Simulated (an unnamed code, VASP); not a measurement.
# Cross-check of CsPbCl3 between VASP and the unnamed code, part 2 of 2

One calculation is typed for both programs; each brings its own data sets and cutoff. How far apart do they land?

VASP 6.6.1 and the unnamed code.

So far: Starting point; VASP: G0W0 gap, PBE.

### 3. The unnamed code: G0W0 gap, PBE

Level of this step: the unnamed code beside VASP: G0W0 on Kohn-Sham DFT, plane waves, PBE, G0W0 (unnamed code).

The unnamed code runs on its default PAW (the set named soft_2) files.

The same cell, functional and mesh now go to the unnamed code, which takes its cutoff from its data sets.

input.yaml

```yaml
crystal:
  lattice:
    - [5.605, 0.0, 0.0]
    - [0.0, 5.605, 0.0]
    - [0.0, 0.0, 5.605]
  atoms:
    - { symbol: Cs, position: [0.0, 0.0, 0.0] }
    - { symbol: Pb, position: [0.5, 0.5, 0.5] }
    - { symbol: Cl, position: [0.5, 0.5, 0.0] }
    - { symbol: Cl, position: [0.0, 0.5, 0.5] }
    - { symbol: Cl, position: [0.5, 0.0, 0.5] }
hamiltonian:
  xc: pbe
  pseudopotentials: { kind: paw }
kpoints:
  mp_grid: { grid: [4, 4, 4] }
scf:
  occupations: { method: fixed }
gw:
  n_empty_bands: 865
  ecut_chi: 170.0
  qp_bands: [v2, c2]
  qp_kpoints: band_edges
  screening: { model: contour_deformation }
```

The run is started by

```sh
$ dft run input.yaml --threads 4 --pin off --max-ram 9216MiB --backend cpu --events-out ev --progress --plain --runs-dir out
```

Numbers of over 12 decimals in the logs are rounded to 6 here.

Output:

```text
Engine: dft, aarch64-unknown-linux-gnu
Pseudopotentials: kind: paw
Pseudopotential: Cs, paw, valence charge 9, recommended cutoff 420 eV (normal), Cs.paw
Pseudopotential: Pb, paw, valence charge 14, recommended cutoff 420 eV (normal), Pb.paw
Pseudopotential: Cl, paw, valence charge 7, recommended cutoff 420 eV (normal), Cl.paw
Functional definition: PBE
  parameter kappa = 0.804
  parameter beta = 0.066725
  exchange = pbe_x(kappa = kappa, mu = beta*pi^2/3)
  correlation = pbe_c(beta = beta)
Crystal: 5 atoms, lattice volume = 176.087 Å³
Basis set: ecut = 420 eV, 3407 PW (Γ)
Bands: 27, of which v1, the nominal top of the filled ones, is band 22 counted from 1 (21 counted from 0)
Symmetry: 48 space group operations
Space group: Pm-3m (ITA 221), of the structure as read, at distance tolerance 5.6e-5 Å
k-points: 10 of 64
Non-local potential: Cs, projectors of the file, l = 0: 3, l = 1: 2, l = 2: 2, l = 3: 2
Non-local potential: Pb, projectors of the file, l = 0: 2, l = 1: 2, l = 2: 2, l = 3: 2
Non-local potential: Cl, projectors of the file, l = 0: 2, l = 1: 2, l = 2: 2
PAW form: soft (Blöchl's): semilocal exchange-correlation on the pseudo side does not see the compensation charge
PAW one-centre angular grid: Cs, 194 points (default); XC on 64 Gauss nodes
PAW one-centre angular grid: Pb, 590 points (default); XC on 64 Gauss nodes
PAW one-centre angular grid: Cl, 110 points (default); XC on 64 Gauss nodes
Initial density: superposition of atomic densities (neutral atoms: chi_scale 0, normalization atom), corrected by the library's trained network
Initial wavefunctions: pseudopotential atomic-orbital guess
Functional: x = pbe(κ = 0.804, μ = 0.219515), c = pbe(β = 0.066725)
SCF iter   1: F=—  HF=-20823.255732 eV  |F-HF|=—  |Δ(HF+E_count)|=         —  Δρ=4.98e-4  dr2=5.56e-4  ethr=1.77e-3  ⟨swp⟩=4.9  Hψ=1118  notcnv=0  defer=24
preconditioner: auto → Resta (q_TF=auto, 2.165 Å⁻¹)  ε∞=2.9  [insulator: Δε(μ)=1.936 eV  Ē_g=13.257 eV  n_scr=26 (ndim 8)  ℏωp=18.1 eV  f_vac=0.062  ε∞_Penn≈2.9]
SCF iter   2: F=—  HF=-20823.254605 eV  |F-HF|=—  |Δ(HF+E_count)|=   1.13e-3  Δρ=2.59e-4  dr2=1.32e-4  ethr=1.26e-6  ⟨swp⟩=2.9  Hψ=644  notcnv=0  defer=28
SCF iter   3: F=—  HF=-20823.254630 eV  |F-HF|=—  |Δ(HF+E_count)|=   2.51e-5  Δρ=9.05e-5  dr2=1.04e-5  ethr=2.99e-7  ⟨swp⟩=2.0  Hψ=473  notcnv=0  defer=26
SCF iter   4: F=—  HF=-20823.254645 eV  |F-HF|=—  |Δ(HF+E_count)|=   1.56e-5  Δρ=3.04e-5  dr2=1.37e-6  ethr=2.35e-8  ⟨swp⟩=2.4  Hψ=426  notcnv=0  defer=22
iter 5 did not close the SCF: its close was put off for the readings that it lacked (scf_convergence_deferred on its scf_iter line)
SCF iter   5: F=-20823.254648 eV  HF=-20823.254648 eV  |F-HF|=5.81e-8  |Δ(HF+E_count)|=   2.91e-6  Δρ=4.56e-6  dr2=3.33e-8  ethr=3.11e-9  ⟨swp⟩=2.0  Hψ=446  notcnv=0  defer=24
SCF iter   6: F=-20823.254648 eV  HF=-20823.254648 eV  |F-HF|=4.40e-10  |Δ(HF+E_count)|=   7.30e-8  Δρ=6.96e-7  dr2=1.39e-9  ethr=7.57e-11  ⟨swp⟩=9.0  Hψ=1330  notcnv=0
SCF 1 converged in 6 iterations: F = -20823.254648 eV  dr2 = 1.39e-9
  greatest PAW one-centre occupation: 0.983 electrons in one spin orbital (limit 2), on the Pb atom at site 1 (counted from 0), in its partial waves of l = 2
NSCF: frozen V_eff on 10 k-points
G₀W₀ screening: q 1/10
G₀W₀ screening: q 2/10 (q-point 4)
G₀W₀ screening: q 3/10 (q-point 5)
G₀W₀ screening: q 4/10 (q-point 8)
G₀W₀ screening: q 5/10 (q-point 7)
G₀W₀ screening: q 6/10 (q-point 2)
G₀W₀ screening: q 7/10 (q-point 9)
G₀W₀ screening: q 8/10 (q-point 3)
G₀W₀ screening: q 9/10 (q-point 6)
G₀W₀ screening: q 10/10
G₀W₀ self-energy: k 1/3
G₀W₀ self-energy: k 2/3
G₀W₀ self-energy: k 3/3
SCF converged after 6 iterations
Free energy (F): -20823.254648 eV
Harris-Foulkes:  -20823.254648 eV  (|F-HF|=4.40e-10)
Internal energy: -20823.254648 eV  (E = F + TS)
E sigma→0 (E₀):  -20823.254648 eV
Fermi energy:    4.122116 eV
--- Per-component energies (eV) ---
  E_band       = -234.020968
  E_kinetic    = 913.644777
  E_local      = -2668.272142  (includes V_loc(G=0)·N_el)
  E_nonlocal   = 465.775464
  E_hartree    = 1011.037256
  E_xc         = -718.582273
  E_vxc        = -627.253710  (∫ρ·V_xc dr)
  E_paw        = -17446.658744  (= ΣΔE_a)
  E_vpaw       = -339.988984  (= ΣTr[D̂ρ^β])
  E_aug_tail   = 0.000317  (compensation charges beyond the density's cutoff)
  E_ewald      = -2380.199303
  E_smearing   = -0.000000  (= −TS)
  E_closure    = -0.000000  (closes the sum)
  Σ components = -20823.254648   (vs F -20823.254648, Δ=0.00e0)
--- Band table (eV; the first three rows and the last of 10) ---
  k-point 0: bands = [... 18 lower, 1.4707, 1.5782, 1.5782, 1.5782, 7.4574, 8.3927, 8.3927, 9.3016, ... 1 higher]
  k-point 1: bands = [... 18 lower, 1.4216, 1.5234, 1.5234, 1.6772, 7.9622, 8.7426, 8.7971, 8.9438, ... 1 higher]
  k-point 2: bands = [... 18 lower, 1.3729, 1.4678, 1.4678, 2.4264, 7.1388, 8.7953, 9.3025, 9.4428, ... 1 higher]
  k-point 9: bands = [... 18 lower, 1.8981, 1.8981, 1.8981, 4.1221, 6.0485, 6.0485, 6.0485, 9.2141, ... 1 higher]
--- G₀W₀: contour deformation, 7 samples at zero and on the imaginary axis and 2 off it, 64 q-points, 865 empty bands' worth ---
  eigenvalues of the whole cell's RPA ε∞ on this k-mesh (on a slab, of 1 + 4πα/V) = 4.3453, 4.3453, 4.3453; static W/v taken at q = 0 is 0.230133
  bands read: the sum over 887 bands ends inside a degenerate multiplet in 1 slot, whose members it reads at an even weight; the widest, k=9: bands 887 to 888 (counted from 1) at 1/2 each
  gw.qp_kpoints: band_edges: 3 of 10 stored k-points solved, in 1 pass; an edge of the gap read off the rows below is read off those points alone
    valence top: of the k-points left out ik 5 came nearest to being solved in a further pass, in band 22 (counted from 1, as in the quasiparticle table): it holds the edge there only if its correction is more favourable than any solved in that band by at least 0.820 eV; those differ by 0.441 eV
    conduction bottom: of the k-points left out ik 7 came nearest to being solved in a further pass, in band 23 (counted from 1, as in the quasiparticle table): it holds the edge there only if its correction is more favourable than any solved in that band by at least 0.447 eV; those differ by 0.132 eV
    ik  band        ε_KS         Σx   Σc(E_QP)       V_xc       Z   E_QP_lin       E_QP  E_QP is
     0    21      1.5782   -20.6410     3.0223   -16.2537  0.7374     0.1551     0.2133  root
     0    22      1.5782   -20.6410     3.0223   -16.2537  0.7374     0.1551     0.2133  root
     0    23      7.4574    -3.7535    -3.3659    -7.3996  0.8307     7.7389     7.7376  root
     0    24      8.3927    -3.4999    -3.3268    -7.2780  0.8305     8.8475     8.8440  root
     8    21      1.8931   -20.8856     2.9914   -16.5123  0.7406     0.4532     0.5111  root
     8    22      3.5042   -20.1007     1.0096   -18.1189  0.7713     2.5133     2.5319  root
     8    23      6.3381    -8.3842    -3.4351   -12.2310  0.8002     6.7528     6.7499  root
     8    24      6.3381    -8.3842    -3.4351   -12.2310  0.8002     6.7528     6.7499  root
     9    21      1.8981   -20.9020     2.9907   -16.5297  0.7406     0.4588     0.5166  root
     9    22      4.1221   -20.3994     0.7278   -18.7474  0.7753     3.1826     3.1980  root
     9    23      6.0485    -7.8986    -3.3931   -11.6788  0.8043     6.4381     6.4356  root
     9    24      6.0485    -7.8986    -3.3931   -11.6788  0.8043     6.4381     6.4356  root
```

Elapsed: 9.5 min, on 4 threads of Arm Neoverse V2, shared host; peak memory 4.7 GiB; 37 min of CPU time.

### 4. Differences

Known differences besides the PAW data sets themselves: the two programs' PAW sets differ in cores and partial waves, which matters most in GW; the data sets hold 44 valence electrons in the unnamed code (default PAW (the set named soft_2) files) and 46 in VASP; the cutoff is 420 eV in the unnamed code and 300 eV in VASP; VASP leaves aspherical gradient terms in its spheres out (LASPH is not set), the unnamed code keeps them; the unnamed code integrates over frequency by contour deformation, VASP on a grid of NOMEGA points. Total energies have different zeros and are not compared.

The two programs side by side:

```
                 quantity  unnamed  VASP  difference
G0W0 gap on the mesh (eV)    3.26  3.92       -0.66
    PBE gap under it (eV)    1.93  1.93       -0.01
```

### 5. Looking for the cause

The difference is large enough to ask for its cause, so further runs change the set-up of one program at a time, as the table lists.

```
                                       run  difference in G0W0 gap on the mesh (eV)
                                  as above                                    -0.66
  unnamed's larger PAW set (cutoff 900 eV)                                    -0.73
norm-conserving potentials (cutoff 850 eV)                                    -0.70
```

Wall times of the further runs, in the table's order: the unnamed code 15 min and the unnamed code 13 min, on 4 threads of Arm Neoverse V2, shared host.

### 6. Summary of results

```
difference in G0W0 gap on the mesh (G0W0 gap, PBE) : -0.66 eV
```

**Reading.** The difference in G0W0 gap on the mesh is -0.66 eV (G0W0 gap, PBE), beyond the 0.15 eV picked in this series as the mark of a large difference. For G0W0 gap, PBE: no further run halves the difference in G0W0 gap on the mesh; only the unnamed code's side was varied, and the unnamed code's runs with other potentials lie closer to each other than to VASP, which for this quantity points to VASP's side; this was not tested here. Differences of this kind measure data sets and numerical settings, not the functional's error against experiment.

### Rerun on a finer frequency grid

The run discussed here is from an earlier part, so its input isn't shown above.

One thing was left open. The log of VASP's G0W0 run says:

```text
 -----------------------------------------------------------------------------
|                                                                             |
|           W    W    AA    RRRRR   N    N  II  N    N   GGGG   !!!           |
|           W    W   A  A   R    R  NN   N  II  NN   N  G    G  !!!           |
|           W    W  A    A  R    R  N N  N  II  N N  N  G       !!!           |
|           W WW W  AAAAAA  RRRRR   N  N N  II  N  N N  G  GGG   !            |
|           WW  WW  A    A  R   R   N   NN  II  N   NN  G    G                |
|           W    W  A    A  R    R  N    N  II  N    N   GGGG   !!!           |
|                                                                             |
|     Automatic setting of frequency mesh for GW failed. Frequency mesh       |
|     properly not suitable for determining QP energies. Consider             |
|     increasing number of kpoints.                                           |
|                                                                             |
 -----------------------------------------------------------------------------
```

With NOMEGA = 48 and the range left to VASP, the grid reaches 330 eV, and near 10 eV its points lie 1.91 eV apart. Its first step, 2.01 eV, is too large beside a starting gap of 1.93 eV. The warning suggests more k points, but the grid itself can be refined on the same mesh. Unless CSHIFT is set, fewer frequencies also mean a wider broadening of the response, and a wide broadening shifts the quasiparticle levels.

The cure is more frequencies, with the end of the grid's dense part (OMEGAMAX) set by hand. CSHIFT is fixed as well, or the broadening would change with every grid. After a fresh ground state and empty bands, the GW step runs with these changes:

```diff
-NOMEGA = 48
+NOMEGA = 384
+MAXMEM = 1400
+OMEGAMAX = 30
+CSHIFT = 0.2
```

MAXMEM only caps each rank's memory. One finer run alone wouldn't show convergence, so it is part of a series:

| run | NOMEGA | OMEGAMAX (eV) | CSHIFT (eV) | spacing near 10 eV (eV) | grid warning | gap (eV) |
| --- | --- | --- | --- | --- | --- | --- |
| first run | 48 | default | default | 1.91 | yes | 3.916 |
| the same again | 48 | default | default | 1.91 | yes | 3.916 |
| test | 192 | 30 | 0.4 | 0.30 | no | 3.249 |
| test | 192 | 30 | 0.2 | 0.30 | no | 3.231 |
| rerun | 384 | 30 | 0.2 | 0.15 | no | 3.231 |

Doubling the grid from 192 to 384 points moves the gap by under 1 meV, and the warning is gone. Halving the broadening from 0.4 to 0.2 eV moves it by 18 meV. That leaves about 0.02 eV of doubt from the frequency integration. The first run was on 8 MPI ranks of Intel Xeon Platinum 8488C (Sapphire Rapids), shared host. The new runs used another build of VASP 6.6.1, on 24 MPI ranks of AMD EPYC (Zen 5) in a virtual machine, shared host.

The quasiparticle gap on this mesh is 3.23 eV, not 3.92 eV: the first grid put it 0.68 eV (21 %) too high. The GW correction to the starting gap is +1.30 eV in place of +1.98 eV. Any other number that rests on VASP's first quasiparticle levels is still that of the coarse grid. Convergence in the bands, the response cutoff and the k mesh is a separate matter, which this test doesn't settle.

Beside the unnamed code, whose run is unchanged:

| quantity (eV) | unnamed code | VASP, first | VASP, rerun | difference, first | difference, rerun |
| --- | --- | --- | --- | --- | --- |
| G0W0 gap | 3.26 | 3.92 | 3.23 | -0.66 | +0.02 |

The two programs' G0W0 gaps were 0.66 eV apart, and now are 0.02 eV apart. Most of the first difference came from VASP's frequency grid.

[Lines on the potential files, build, host, timing and source positions are cut from VASP's logs without a mark.]

[Logs are printed without paths, hosts, clocks, repeated set-up lines and the standing remarks that a program may print on its own settings, such as how far it seeks lower states.]

[Hosts, paths, dates, database ids (printed as entryN), source tags and the programs' standing remarks are cut or masked in the printed files.]
